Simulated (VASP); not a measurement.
# MgO (ke600) (Fm-3m) in VASP: a series of runs, part 2 of 2

VASP 6.6.1.

## Step 3: Relaxation of cell and atoms, LDA

Contents of INCAR:

```
SYSTEM = MgO
  PREC = Accurate
  ENCUT = 600
  EDIFF = 1E-7
  ISMEAR = 0
  SIGMA = 0.02
  LREAL = .FALSE.
  LASPH = .TRUE.
  NELM = 120
  ALGO = Normal
  ISIF = 3
  LWAVE = .FALSE.
  LCHARG = .FALSE.
  GGA = CA
  IBRION = 2
  NSW = 100
  EDIFFG = -0.002
  GGA_COMPAT = .FALSE.
  NELMIN = 4
```

Contents of KPOINTS:

```
regular mesh
0
G
  10 10 10
  0 0 0
```

Contents of POSCAR:

```
MgO
1.0
    0.0000000000      2.0805909293      2.0805909293
    2.0805909293      0.0000000000      2.0805909293
    2.0805909293      2.0805909293      0.0000000000
Mg O
1 1
Direct
    0.0000000000      0.0000000000      0.0000000000
    0.5000000000      0.5000000000      0.5000000000
```

Potentials or basis: VASP PAW LDA potentials, release 64 (Mg_sv, O).

Launch:

```
> cat potpaw_LDA.64/Mg_sv/POTCAR potpaw_LDA.64/O/POTCAR > POTCAR
> mpirun -np 1 vasp_std > vasp.out
```

OUTCAR:

```text
SYSTEM = MgO
   PREC = Accurate
   ENCUT = 600
   EDIFF = 1E-7
   ISMEAR = 0
   LREAL = .FALSE.
   LASPH = .TRUE.
   NELM = 120
   ISIF = 3
   GGA = CA
   IBRION = 2
   NSW = 100
   EDIFFG = -0.002
   NELMIN = 4

 ion  position               nearest neighbor table
   1  0.000  0.000  0.000-   2 2.08   2 2.08   2 2.08   2 2.08   2 2.08   2 2.08
   2  0.500  0.500  0.500-   1 2.08   1 2.08   1 2.08   1 2.08   1 2.08   1 2.08

  LATTYP: Found a face centered cubic cell.
 ALAT       =     4.1611818586

  Lattice vectors:

 A1 = (   0.0000000000,   2.0805909293,   2.0805909293)
 A2 = (   2.0805909293,   0.0000000000,   2.0805909293)
 A3 = (   2.0805909293,   2.0805909293,   0.0000000000)

Analysis of symmetry for initial positions (statically):
=====================================================================
 Subroutine PRICEL returns:
 Original cell was already a primitive cell.

 Routine SETGRP: Setting up the symmetry group for a
 face centered cubic supercell.

 Subroutine GETGRP returns: Found 48 space group operations
 (whereof 48 operations were pure point group operations)
 out of a pool of 48 trial point group operations.

The static configuration has the point symmetry O_h .

Analysis of symmetry for dynamics (positions and initial velocities):
=====================================================================
 Subroutine PRICEL returns:
 Original cell was already a primitive cell.

 Routine SETGRP: Setting up the symmetry group for a
 face centered cubic supercell.

 Subroutine GETGRP returns: Found 48 space group operations
 (whereof 48 operations were pure point group operations)
 out of a pool of 48 trial point group operations.

The dynamic configuration has the point symmetry O_h .

 Subroutine INISYM returns: Found 48 space group operations
[... 173 lines left out ...]

  FREE ENERGIE OF THE ION-ELECTRON SYSTEM (eV)
  ---------------------------------------------------
  free  energy   TOTEN  =       -13.2460501882 eV

  energy  without entropy=      -13.2460501882  energy(sigma->0) =      -13.24605019

--------------------------------------- Ionic step        2  -------------------------------------------

 number of electron      15.9999983 magnetization

 Free energy of the ion-electron system (eV)
  ---------------------------------------------------
  ext. energy  EPLUGINS =         0.00000000
  ---------------------------------------------------
  free energy    TOTEN  =       -13.24606165 eV

  energy without entropy =      -13.24606165  energy(sigma->0) =      -13.24606165

 E-fermi :   3.0946     XC(G=0): -12.1177

 val. band max:        2.8479604817   @ k =   0.0000   0.0000   0.0000
 cond. band min:       7.8798841315   @ k =   0.0000   0.0000   0.0000
 fundamental gap:      5.0319236499
 Fermi energy:         3.0945833204

 k-point     1 :       0.0000    0.0000    0.0000
  band No.  band energies     occupation
      1     -68.3742      2.00000
      2     -35.8366      2.00000
      3     -35.8366      2.00000
      4     -35.8366      2.00000
      5     -14.3258      2.00000
      6       2.8480      2.00000
      7       2.8480      2.00000
      8       2.8480      2.00000
      9       7.8799      0.00000
     10      18.5635      0.00000
     11      18.5635      0.00000
     12      18.5635      0.00000
[... 331 lines left out ...]
 k-point    24 :       0.4000    0.3000    0.0000
  band No.  band energies     occupation
      1     -68.3616      2.00000
      2     -35.9106      2.00000
      3     -35.8660      2.00000
      4     -35.8630      2.00000
      5     -12.9404      2.00000
      6      -0.8811      2.00000
      7       1.4728      2.00000
      8       1.7055      2.00000
      9      12.5523      0.00000
     10      12.9812      0.00000
     11      16.5695      0.00000
     12      21.1759      0.00000

 [... further k-points ...]

------------------------ aborting loop because EDIFF is reached ----------------------------------------

  FORCE on cell =-STRESS in cart. coord.  units (eV):
  Direction    XX          YY          ZZ          XY          YZ          ZX
  --------------------------------------------------------------------------------------
  -------------------------------------------------------------------------------------
  Total       -0.0002183     -0.0002183     -0.0002183     -0.0000000      0.0000000      0.0000000
  in kB       -0.0193932     -0.0193932     -0.0193932     -0.0000000      0.0000000      0.0000000
  external PRESSURE =      -0.0193932 kB  Pullay stress =       0.0000000 kB

 VOLUME and BASIS-vectors are now :
 -----------------------------------------------------------------------------
  energy-cutoff  :      600.00
  volume of cell :       18.03
      direct lattice vectors                 reciprocal lattice vectors
     0.000000000  2.081358921  2.081358921    -0.240227668  0.240227668  0.240227668
     2.081358921  0.000000000  2.081358921     0.240227668 -0.240227668  0.240227668
     2.081358921  2.081358921 -0.000000000     0.240227668  0.240227668 -0.240227668

 POSITION                                       TOTAL-FORCE (eV/Angst)
 -----------------------------------------------------------------------------------
      2.08136      2.08136     -0.00000         0.000000      0.000000      0.000000
      2.08136      2.08136      2.08136        -0.000000     -0.000000     -0.000000
 -----------------------------------------------------------------------------------
    total drift:                                0.000000     -0.000000     -0.000000

  FREE ENERGIE OF THE ION-ELECTRON SYSTEM (eV)
  ---------------------------------------------------
  free  energy   TOTEN  =       -13.2460616488 eV

  energy  without entropy=      -13.2460616488  energy(sigma->0) =      -13.24606165

 reached required accuracy - stopping structural energy minimisation
```

OSZICAR:

```text
N       E                     dE             d eps       ncg     rms          rms(c)
DAV:   1     0.132189045117E+03    0.13219E+03   -0.11716E+04  1128   0.177E+03
DAV:   2    -0.100770683074E+02   -0.14227E+03   -0.13595E+03  1264   0.435E+02
DAV:   3    -0.147896094470E+02   -0.47125E+01   -0.46852E+01  1384   0.828E+01
[... 13 lines left out ...]
DAV:   3    -0.132460616796E+02    0.24548E-04   -0.69706E-05  1372   0.115E-01    0.863E-03
DAV:   4    -0.132460610424E+02    0.63722E-06   -0.51460E-06  1568   0.193E-02    0.218E-03
DAV:   5    -0.132460615385E+02   -0.49618E-06   -0.11974E-06  1568   0.150E-02    0.133E-03
DAV:   6    -0.132460616577E+02   -0.11914E-06   -0.79161E-08  1112   0.308E-03    0.182E-04
DAV:   7    -0.132460616488E+02    0.88676E-08   -0.17851E-08   608   0.174E-03
   2 F= -.13246062E+02 E0= -.13246062E+02  d E =-.114607E-04
```

CONTCAR:

```text
MgO
   1.00000000000000
     0.0000000000000000    2.0813589208060699    2.0813589208060699
     2.0813589208060699    0.0000000000000000    2.0813589208060699
     2.0813589208060699    2.0813589208060699   -0.0000000000000000
  Mg              O
     1     1
Direct
     0.0000000000000000    0.0000000000000000    1.0000000000000000
     0.5000000000000000    0.5000000000000000    0.5000000000000000

  0.00000000E+00  0.00000000E+00  0.00000000E+00
  0.00000000E+00  0.00000000E+00  0.00000000E+00
```

Run time: 9.3 s. Hardware: 1 thread of Intel Xeon Platinum 8488C (Sapphire Rapids), shared host; peak memory 0.12 GiB.

Results:

| Quantity | Value |
| --- | --- |
| Free energy | -13.2461 eV |
| Relaxed volume | 9.02 Å³/atom |
| Relaxed cell | a = 2.943 Å, b = 2.943 Å, c = 2.943 Å, α = 60.00°, β = 60.00°, γ = 60.00° |
| Space group after relaxing (to 0.05 Å) | Fm-3m (No. 225) |
| Energy gained by relaxing | 0.0 meV/atom |
| Ionic steps | 2 |
| Pressure after relaxing | 0.0 GPa |
| Band gap on the k mesh | 5.03 eV, direct |

Final structure:
```
Mg O
1.0
     0.00000    2.08136    2.08136
     2.08136    0.00000    2.08136
     2.08136    2.08136    0.00000
Mg O
1 1
Direct
  0.00000 0.00000 0.00000
  0.50000 0.50000 0.50000
```

Caveat: the cutoff is under 1.25 times the usual one of these potentials, so pressure, stress and relaxed cells hold a basis-set (Pulay) error.

## Step 4: Single point, LDA

Contents of INCAR:

```
PREC = Accurate
ENCUT = 600
EDIFF = 1E-6
ISMEAR = 0
SIGMA = 0.02
LREAL = False
LASPH = True
NELM = 120
ALGO = Normal
ISIF = 2
LWAVE = False
LCHARG = True
LELF = True
LVHAR = True
NBANDS = 15
GGA_COMPAT = False
```

Contents of KPOINTS:

```
regular mesh
0
Gamma
  10 10 10
```

Contents of POSCAR:

```
MgO
1.0
    0.0000000000      2.0804466864      2.0804466864
    2.0804466864      0.0000000000      2.0804466864
    2.0804466864      2.0804466864      0.0000000000
Mg O
1 1
Direct
    0.0000000000      0.0000000000      0.0000000000
    0.5000000000      0.5000000000      0.5000000000
```

Launch:

```
> cat potpaw_LDA.64/Mg_sv/POTCAR potpaw_LDA.64/O/POTCAR > POTCAR
> mpirun -np 1 vasp_std > vasp.out
```

Wall time 4.4 s (1 thread of Intel Xeon 6975P-C (Granite Rapids), shared host); peak memory 0.12 GiB.

The run converged. Its results:

```
Free energy            : -13.2460 eV
Pressure               : 0.2 GPa
Band gap on the k mesh : 5.04 eV, direct
```

Levels at points of the mesh, in eV from the valence-band top:
```tsv
k point	band 5	band 6	band 7	band 8	band 9	band 10	band 11	band 12
(0.00, 0.00, 0.00)	-17.18	0.00	0.00	0.00	5.04	15.72	15.72	15.72
(0.50, 0.00, 0.00)	-15.70	-4.85	-0.71	-0.71	7.97	12.83	16.38	16.38
(0.50, 0.50, 0.00)	-15.46	-4.27	-1.42	-1.42	8.92	10.16	13.28	19.20
```

Caveat: the cutoff is under 1.25 times the usual one of these potentials, so pressure, stress and relaxed cells hold a basis-set (Pulay) error.

## Step 5: Summary

```csv
task,cell,k mesh,smearing,gap on the mesh (eV),pressure (GPa)
single point,"a = 2.942 Å, angles 60.0°, 2 atoms",8 × 8 × 8,gaussian 0.1 eV,5.04,0.1
relaxation of cell and atoms,"relaxed from a = 2.942 Å, angles 60.0°, 2 atoms",10 × 10 × 10,gaussian 0.02 eV,5.03,0.0
single point,"a = 2.942 Å, angles 60.0°, 2 atoms",10 × 10 × 10,gaussian 0.02 eV,5.04,0.2
```

Alike in all rows: level LDA; potentials or basis VASP PAW LDA potentials, release 64 (Mg_sv, O); no spin polarisation; cutoff (eV) 600.

Caveats: the cutoff is under 1.25 times the usual one of these potentials, so pressure, stress and relaxed cells hold a basis-set (Pulay) error.

Absolute energies hang on the potentials; compare differences alone.

## Step 6: Against experiment

Step 2. Against the measured gap of MgO, 7.83 eV (quoted in “Electronic structure of alkaline earth and post-transition metal oxides”, 2009, arxiv:0908.1581), the calculated 5.04 eV is off by -2.79 eV. The value is that of LDA, without temperature or zero-point motion. Semilocal functionals fall short of measured gaps as a rule.

Step 4. Measured gap of MgO: 7.83 eV (quoted in “Electronic structure of alkaline earth and post-transition metal oxides”, 2009, arxiv:0908.1581). This calculation gives 5.04 eV (-2.79 eV). The value is that of LDA, without temperature or zero-point motion. Semilocal functionals fall short of measured gaps as a rule.

Checking the settings:

A setting needs another look in the VASP runs behind these results. With these potentials the plane-wave cutoff is too low for an accurate stress. An incomplete basis shows most in the stress, where it acts as a false pressure (Pulay stress), and so also in a relaxed cell. The usual choice for stresses is about 1.3 times the largest ENMAX.

The runs in the next table were repeated with the change shown and all else as before.

| run | change | quantity | first run | second run |
| --- | --- | --- | --- | --- |
| MgO, LDA, 8×8×8 mesh, Mg_sv, fixed geometry; its input isn't in this part, but step 5 uses its results | ENCUT 600 → 650 | pressure (GPa) | 0.14 | -0.25 |
| step 4: MgO, LDA, 10×10×10 mesh, Mg_sv, fixed geometry | ENCUT 600 → 650 | pressure (GPa) | 0.17 | -0.21 |
| step 3: MgO, LDA, 10×10×10 mesh, Mg_sv, relaxed cell | ENCUT 600 → 650 | relaxed volume per atom (Å³) | 9.02 | 9.00 |

As far as this setting goes, the second runs' values are the better ones. The other settings and the input cells are as before, and weren't tested. What the text above works out from the first values needs another look.

All runs used VASP 6.6.1, the later ones in a build with local bug fixes that don't change this comparison. The second runs took 6.5 s to 9.4 s each on one core of an Intel Xeon, on a shared host.
